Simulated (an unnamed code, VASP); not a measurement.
# GaN (GaN (P6_3mc)): VASP beside the unnamed code

Aim: how closely do two programs agree when they are given the same cell, functional and k mesh? The cell is taken from a series of runs on this material, whose earlier steps may have relaxed, scaled, displaced or heated it; both programs get it as it stands.

Method: plane waves, with VASP 6.6.1 beside it; single point at HSE06, in the unnamed code.

### 1. Starting point

The structure is orthorhombic, space group Cmc2_1 (No. 36). The conventional cell has a = 3.183 Å, b = 5.513 Å, c = 5.185 Å, α = 90.00°, β = 90.00°, γ = 90.00°. Nearest to Ga lie 4 N at 1.94 to 1.96 Å. N has 4 Ga at 1.94 to 1.96 Å nearest. Farther neighbours and most contacts between anions are not listed.

Coordinates:

```
Ga N
1.0
     6.36572    0.00000    0.00000
    -3.18286    5.51288    0.00000
     0.00000    0.00000    5.18546
Ga N
8 8
Cartesian
  1.6010 0.9130 2.5863
  -0.0098 1.8431 5.1790
  0.0096 3.6695 2.5863
  -1.6012 4.5995 5.1790
  4.7839 0.9130 2.5863
  3.1731 1.8431 5.1790
  3.1925 3.6695 2.5863
  1.5816 4.5995 5.1790
  1.5839 0.9234 4.5437
  0.0077 1.8334 1.9510
  -0.0075 3.6798 4.5437
  -1.5837 4.5898 1.9510
  4.7668 0.9234 4.5437
  3.1906 1.8334 1.9510
  3.1753 3.6798 4.5437
  1.5991 4.5898 1.9510
```

### 2. VASP: single point, HSE06

With cell and atoms fixed, the geometry can't cause a difference; cores, projectors, grids and the points listed under the comparison can.

Lines of VASP's logs that name or quote its potential files are left out.

The run reads the wave functions of an earlier VASP run, which isn't shown here.

INCAR reads:

```
SYSTEM = GaN
PREC = Accurate
ENCUT = 520
EDIFF = 1E-06
NELM = 100
ISMEAR = 0
SIGMA = 0.01
LREAL = .FALSE.
ALGO = Normal
LHFCALC = .TRUE.
AEXX = 0.25
GGA = PE
HFSCREEN = 0.208
LASPH = .TRUE.
NBANDS = 89
PRECFOCK = Fast
LORBIT = 11
LWAVE = .FALSE.
LCHARG = .FALSE.
ISIF = 2
ISYM = 0
```

POSCAR reads:

```
GaN
1.0
    6.3657235936      0.0000000000      0.0000000000
   -3.1828617968      5.5128783455      0.0000000000
    0.0000000000      0.0000000000      5.1854617800
Ga N
8 8
Direct
    0.3343202525      0.1656195244      0.4987539425
    0.1656195244      0.3343202525      0.9987539425
    0.3343202525      0.6656195244      0.4987539425
    0.1656195244      0.8343202525      0.9987539425
    0.8343202525      0.1656195244      0.4987539425
    0.6656195244      0.3343202525      0.9987539425
    0.8343202525      0.6656195244      0.4987539425
    0.6656195244      0.8343202525      0.9987539425
    0.3325653574      0.1674948657      0.8762460575
    0.1674948657      0.3325653574      0.3762460575
    0.3325653574      0.6674948657      0.8762460575
    0.1674948657      0.8325653574      0.3762460575
    0.8325653574      0.1674948657      0.8762460575
    0.6674948657      0.3325653574      0.3762460575
    0.8325653574      0.6674948657      0.8762460575
    0.6674948657      0.8325653574      0.3762460575
```

KPOINTS reads:

```
Automatic mesh
0
Gamma
1 1 2
0.25 0.25 0.25
```

The projector-augmented-wave data sets are Ga_d and N (PBE family, release 64).

Command:

```console
$ export OMP_NUM_THREADS=3
$ mpirun -np 1 vasp_std
```

Numbers of over 12 decimals in the logs are rounded to 6 here.

Output:

```text
[banner, memory and clock lines left out]
running    1 mpi-ranks, on    1 nodes
 distrk:  each k-point on    1 cores,    1 groups
 distr:  one band on    1 cores,    1 groups
 Offloading initialized ...    1 GPUs detected
 POSCAR found type information on POSCAR GaN
 POSCAR found :  2 types and      16 ions
 LDA part: xc-table for (Slater+PW92), standard interpolation
|                                                                             |
|           W    W    AA    RRRRR   N    N  II  N    N   GGGG   !!!           |
|           W    W   A  A   R    R  NN   N  II  NN   N  G    G  !!!           |
|           W    W  A    A  R    R  N N  N  II  N N  N  G       !!!           |
|           W WW W  AAAAAA  RRRRR   N  N N  II  N  N N  G  GGG   !            |
|           WW  WW  A    A  R   R   N   NN  II  N   NN  G    G                |
|           W    W  A    A  R    R  N    N  II  N    N   GGGG   !!!           |
|                                                                             |
|     Your generating k-point grid is not commensurate with the symmetry      |
|     of the lattice. This can cause slow convergence with respect to         |
|     k-points for HF-type calculations.                                      |
|     Suggested SOLUTIONS:                                                    |
|      ) If not already the case, use automatic k-point generation,           |
|      ) and/or shift your grid to Gamma (G) (e.g. required for               |
|        hexagonal, fcc, and fcc-orthorhombic lattices).                      |
|      ) and/or set KBLOWUP = .FALSE.                                         |
|                                                                             |

 found WAVECAR, reading the header
 POSCAR, INCAR and KPOINTS ok, starting setup
 FFT: planning ... GRIDC
 FFT: planning ... GRID_SOFT
 FFT: planning ... GRID
 reading WAVECAR
 the WAVECAR file was read successfully
 initial charge from wavefunction
 entering main loop
       N       E                     dE             d eps       ncg     rms          rms(c)
DAV:   1    -0.120206413566E+03   -0.12021E+03   -0.45196E+00  2974   0.330E+01    0.147E+00
DAV:   2    -0.120230395014E+03   -0.23981E-01   -0.99004E-01  2778   0.883E+00    0.104E+00
DAV:   3    -0.120234076098E+03   -0.36811E-02   -0.17975E-01  2976   0.255E+00    0.786E-01
DAV:   4    -0.120233331097E+03    0.74500E-03   -0.22928E-02  2936   0.797E-01    0.408E-01
DAV:   5    -0.120232227692E+03    0.11034E-02   -0.16105E-03  2960   0.280E-01    0.220E-01
DAV:   6    -0.120231824378E+03    0.40331E-03   -0.38664E-04  2544   0.193E-01    0.123E-01
DAV:   7    -0.120231677657E+03    0.14672E-03   -0.12208E-04  2400   0.140E-01    0.698E-02
DAV:   8    -0.120231628229E+03    0.49428E-04   -0.57507E-05  2544   0.821E-02    0.403E-02
DAV:   9    -0.120231611441E+03    0.16788E-04   -0.26391E-05  2712   0.632E-02    0.239E-02
DAV:  10    -0.120231605438E+03    0.60028E-05   -0.90567E-06  2392   0.379E-02    0.149E-02
DAV:  11    -0.120231603189E+03    0.22492E-05   -0.45128E-06  2000   0.253E-02    0.983E-03
DAV:  12    -0.120231602238E+03    0.95077E-06   -0.18194E-06  1264   0.202E-02
   1 F= -.12023160E+03 E0= -.12023160E+03  d E =-.865094E-27
```

From OUTCAR (step 2):

```text
ion  position               nearest neighbor table
   1  0.334  0.166  0.499-  12 1.94  14 1.94  10 1.95   9 1.96
   2  0.166  0.334  0.999-  13 1.94  11 1.94   9 1.95  10 1.96
   3  0.334  0.666  0.499-  10 1.94  16 1.94  12 1.95  11 1.96
   4  0.166  0.834  0.999-  15 1.94   9 1.94  11 1.95  12 1.96
   5  0.834  0.166  0.499-  16 1.94  10 1.94  14 1.95  13 1.96
   6  0.666  0.334  0.999-   9 1.94  15 1.94  13 1.95  14 1.96
   7  0.834  0.666  0.499-  14 1.94  12 1.94  16 1.95  15 1.96
   8  0.666  0.834  0.999-  11 1.94  13 1.94  15 1.95  16 1.96
   9  0.333  0.167  0.876-   6 1.94   4 1.94   2 1.95   1 1.96
  10  0.167  0.333  0.376-   3 1.94   5 1.94   1 1.95   2 1.96
  11  0.333  0.667  0.876-   8 1.94   2 1.94   4 1.95   3 1.96
  12  0.167  0.833  0.376-   1 1.94   7 1.94   3 1.95   4 1.96
  13  0.833  0.167  0.876-   2 1.94   8 1.94   6 1.95   5 1.96
  14  0.667  0.333  0.376-   7 1.94   1 1.94   5 1.95   6 1.96
  15  0.833  0.667  0.876-   4 1.94   6 1.94   8 1.95   7 1.96
  16  0.667  0.833  0.376-   5 1.94   3 1.94   7 1.95   8 1.96

 Found     12 irreducible k-points:

   k-points           NKPTS =     12   k-points in BZ     NKDIM =     24   number of bands    NBANDS=     89

   dimension x,y,z NGX =    48 NGY =   48 NGZ =   40
   dimension x,y,z NGXF=    96 NGYF=   96 NGZF=   80

   ENCUT  =  520.0 eV  38.22 Ry    6.18 a.u.  11.84 11.84  9.64*2*pi/ulx,y,z

   NELECT =     144.0000    total number of electrons

 k-points in reciprocal lattice and weights: Automatic mesh
   0.25000000  0.25000000  0.12500000       0.083
  -0.25000000  0.50000000  0.12500000       0.083
   0.50000000  0.25000000  0.12500000       0.083
  -0.25000000 -0.25000000  0.12500000       0.083
   0.25000000  0.50000000  0.12500000       0.083
   0.50000000 -0.25000000  0.12500000       0.083
   0.25000000  0.25000000 -0.37500000       0.083
  -0.25000000  0.50000000 -0.37500000       0.083
   0.50000000  0.25000000 -0.37500000       0.083
  -0.25000000 -0.25000000 -0.37500000       0.083
   0.25000000  0.50000000 -0.37500000       0.083
   0.50000000 -0.25000000 -0.37500000       0.083

  exchange ACFDT corr.  =         0.00000000  see jH, gK, PRB 81, 115126

 average (electrostatic) potential at core
       1 -56.4092       2 -56.4092       3 -56.4090       4 -56.4092       5 -56.4091
       6 -56.4091       7 -56.4090       8 -56.4091       9 -57.1237      10 -57.1237
      11 -57.1237      12 -57.1237      13 -57.1237      14 -57.1237      15 -57.1237
      16 -57.1237

 E-fermi :   3.9336

 k-point     1 :       0.2500    0.2500    0.1250
  band No.  band energies     occupation
    ...
     68       3.1090      2.00000
     69       3.2951      2.00000
     70       3.2951      2.00000
     71       3.7989      2.00000
     72       3.8591      2.00000
     73      10.0220      0.00000
     74      11.0852      0.00000
     75      11.0852      0.00000
     76      11.2004      0.00000
     77      12.3136      0.00000
    ...

 k-point     2 :      -0.2500    0.5000    0.1250
  band No.  band energies     occupation
    ...
     68       3.1166      2.00000
     69       3.2862      2.00000
     70       3.2958      2.00000
     71       3.7886      2.00000
     72       3.8578      2.00000
     73      10.0106      0.00000
     74      11.0837      0.00000
     75      11.0947      0.00000
     76      11.1699      0.00000
     77      12.3274      0.00000
    ...

 k-point     3 :       0.5000    0.2500    0.1250
  band No.  band energies     occupation
    ...
     68       3.1164      2.00000
     69       3.2853      2.00000
     70       3.2959      2.00000
     71       3.7884      2.00000
     72       3.8579      2.00000
     73      10.0106      0.00000
     74      11.0837      0.00000
     75      11.0948      0.00000
     76      11.1699      0.00000
     77      12.3274      0.00000
    ...

  Total       -4.3316354     -0.0881471      0.7372432      3.6750397      0.0146459      0.0084547
  in kB      -38.1372044     -0.7760773      6.4909420     32.3563105      0.1289474      0.0744381
  external PRESSURE =     -10.8074466 kB  Pullay stress =       0.0000000 kB

  energy-cutoff  :      520.00
  volume of cell :      181.98
      direct lattice vectors                 reciprocal lattice vectors
     6.365723594  0.000000000  0.000000000     0.157091332  0.090696723 -0.000000000
    -3.182861797  5.512878345  0.000000000     0.000000000  0.181393446  0.000000000
     0.000000000  0.000000000  5.185461780     0.000000000 -0.000000000  0.192846856

 POSITION                                       TOTAL-FORCE (eV/Angst)
 -----------------------------------------------------------------------------------
      1.60105      0.91304      2.58627        -0.049838      0.034628     -0.012215
     -0.00981      1.84307      5.17900         0.054877     -0.025859     -0.012184
      0.00962      3.66948      2.58627        -0.049824      0.034593     -0.012222
     -1.60124      4.59951      5.17900         0.054926     -0.025833     -0.012174
      4.78391      0.91304      2.58627        -0.049812      0.034624     -0.012217
      3.17305      1.84307      5.17900         0.054903     -0.025907     -0.012185
      3.19248      3.66948      2.58627        -0.049824      0.034611     -0.012189
      1.58162      4.59951      5.17900         0.054852     -0.025815     -0.012181
      1.58391      0.92338      4.54374         0.003773     -0.008041      0.012190
      0.00772      1.83339      1.95101        -0.008833     -0.000778      0.012180
     -0.00752      3.67982      4.54374         0.003778     -0.008016      0.012237
     -1.58371      4.58983      1.95101        -0.008838     -0.000682      0.012166
      4.76677      0.92338      4.54374         0.003790     -0.008041      0.012193
      3.19058      1.83339      1.95101        -0.008855     -0.000792      0.012200
      3.17534      3.67982      4.54374         0.003785     -0.008002      0.012242
      1.59915      4.58983      1.95101        -0.008858     -0.000691      0.012159
 -----------------------------------------------------------------------------------
    total drift:                               -0.000067     -0.000086     -0.003932

  FREE ENERGIE OF THE ION-ELECTRON SYSTEM (eV)
  ---------------------------------------------------
  free  energy   TOTEN  =      -120.2316022381 eV

  energy  without entropy=     -120.2316022381  energy(sigma->0) =     -120.23160224

 total charge
# of ion       s       p       d       tot
------------------------------------------
    1        0.764   0.893  10.201  11.858
    2        0.764   0.893  10.201  11.858
    3        0.764   0.893  10.201  11.858
    4        0.764   0.893  10.201  11.858
    5        0.764   0.893  10.201  11.858
    6        0.764   0.893  10.201  11.858
    7        0.764   0.893  10.201  11.858
    8        0.764   0.893  10.201  11.858
    9        1.231   2.524   0.000   3.755
   10        1.231   2.524   0.000   3.755
   11        1.231   2.524   0.000   3.755
   12        1.231   2.524   0.000   3.755
   13        1.231   2.524   0.000   3.755
   14        1.231   2.524   0.000   3.755
   15        1.231   2.524   0.000   3.755
   16        1.231   2.524   0.000   3.755
--------------------------------------------------
tot         15.961  27.336  81.605 124.901

[... 3 further parts left out ...]
```

The run ends at a pressure of -1.08 GPa, with forces up to 0.062 eV/Å.

### Rerun: VASP summed other k points than those typed

The log of VASP's single point in step 2 has this warning:

```text
 -----------------------------------------------------------------------------
|                                                                             |
|           W    W    AA    RRRRR   N    N  II  N    N   GGGG   !!!           |
|           W    W   A  A   R    R  NN   N  II  NN   N  G    G  !!!           |
|           W    W  A    A  R    R  N N  N  II  N N  N  G       !!!           |
|           W WW W  AAAAAA  RRRRR   N  N N  II  N  N N  G  GGG   !            |
|           WW  WW  A    A  R   R   N   NN  II  N   NN  G    G                |
|           W    W  A    A  R    R  N    N  II  N    N   GGGG   !!!           |
|                                                                             |
|     Your generating k-point grid is not commensurate with the symmetry      |
|     of the lattice. This can cause slow convergence with respect to         |
|     k-points for HF-type calculations.                                      |
|     Suggested SOLUTIONS:                                                    |
|      ) If not already the case, use automatic k-point generation,           |
|      ) and/or shift your grid to Gamma (G) (e.g. required for               |
|        hexagonal, fcc, and fcc-orthorhombic lattices).                      |
|      ) and/or set KBLOWUP = .FALSE.                                         |
|                                                                             |
 -----------------------------------------------------------------------------
```

KPOINTS asks for a 1×1×2 mesh shifted by a quarter step, which is 2 points. The lattice's rotations don't map that mesh onto itself, and even with ISYM = 0 VASP adds its images, so it ran on 12 points. The two programs therefore didn't have the same mesh.

The rerun sets ISYM = -1, which keeps the points as typed. It starts from fresh semilocal orbitals, as the first run did. Changes to INCAR:

```diff
-ISYM = 0
+ISYM = -1
```

VASP rounds the bands to 96 for these ranks. Started by `mpirun -np 32 vasp_std`, it ends with:

```text
DAV:  10    -0.121228509245E+03    0.46031E-05   -0.16923E-06   416   0.687E-03    0.124E-02
DAV:  11    -0.121228507443E+03    0.18021E-05   -0.93719E-07   384   0.567E-03    0.762E-03
DAV:  12    -0.121228506682E+03    0.76096E-06   -0.35028E-07   352   0.520E-03
   1 F= -.12122851E+03 E0= -.12122851E+03  d E =-.161109E-60
```

The runs side by side:

| run | k points | energy (eV) | pressure (GPa) | largest force (eV/Å) |
| --- | --- | --- | --- | --- |
| first run | 12 | -120.2316 | -1.08 | 0.062 |
| rerun | 2 | -121.2285 | -1.66 | 0.018 |

The warning on the mesh is gone from the rerun's log. The first run was on 1 × NVIDIA H100 80GB HBM3 (shared with other runs) with 1 MPI rank × 3 threads of AMD EPYC 7R13 (Zen 3), shared host. The rerun used another build of VASP 6.6.1, on 32 MPI ranks of AMD EPYC (Zen 3) in a virtual machine, shared host.

The energy goes from -120.2316 to -121.2285 eV, the pressure goes from -1.08 to -1.66 GPa and the largest force goes from 0.062 to 0.018 eV/Å (-71.2 %). Single force components change by up to 0.042 eV/Å. The rerun's values are the ones to compare with the unnamed code's, although the first run had more k points.

(Part 1 of 2 ends here.)

[Lines on the potential files, build, host, timing and source positions are cut from VASP's logs without a mark.]

[Logs are printed without paths, hosts, clocks, repeated set-up lines and the standing remarks that a program may print on its own settings, such as how far it seeks lower states.]

[Hosts, paths, dates, database ids (printed as entryN), source tags and the programs' standing remarks are cut or masked in the printed files.]
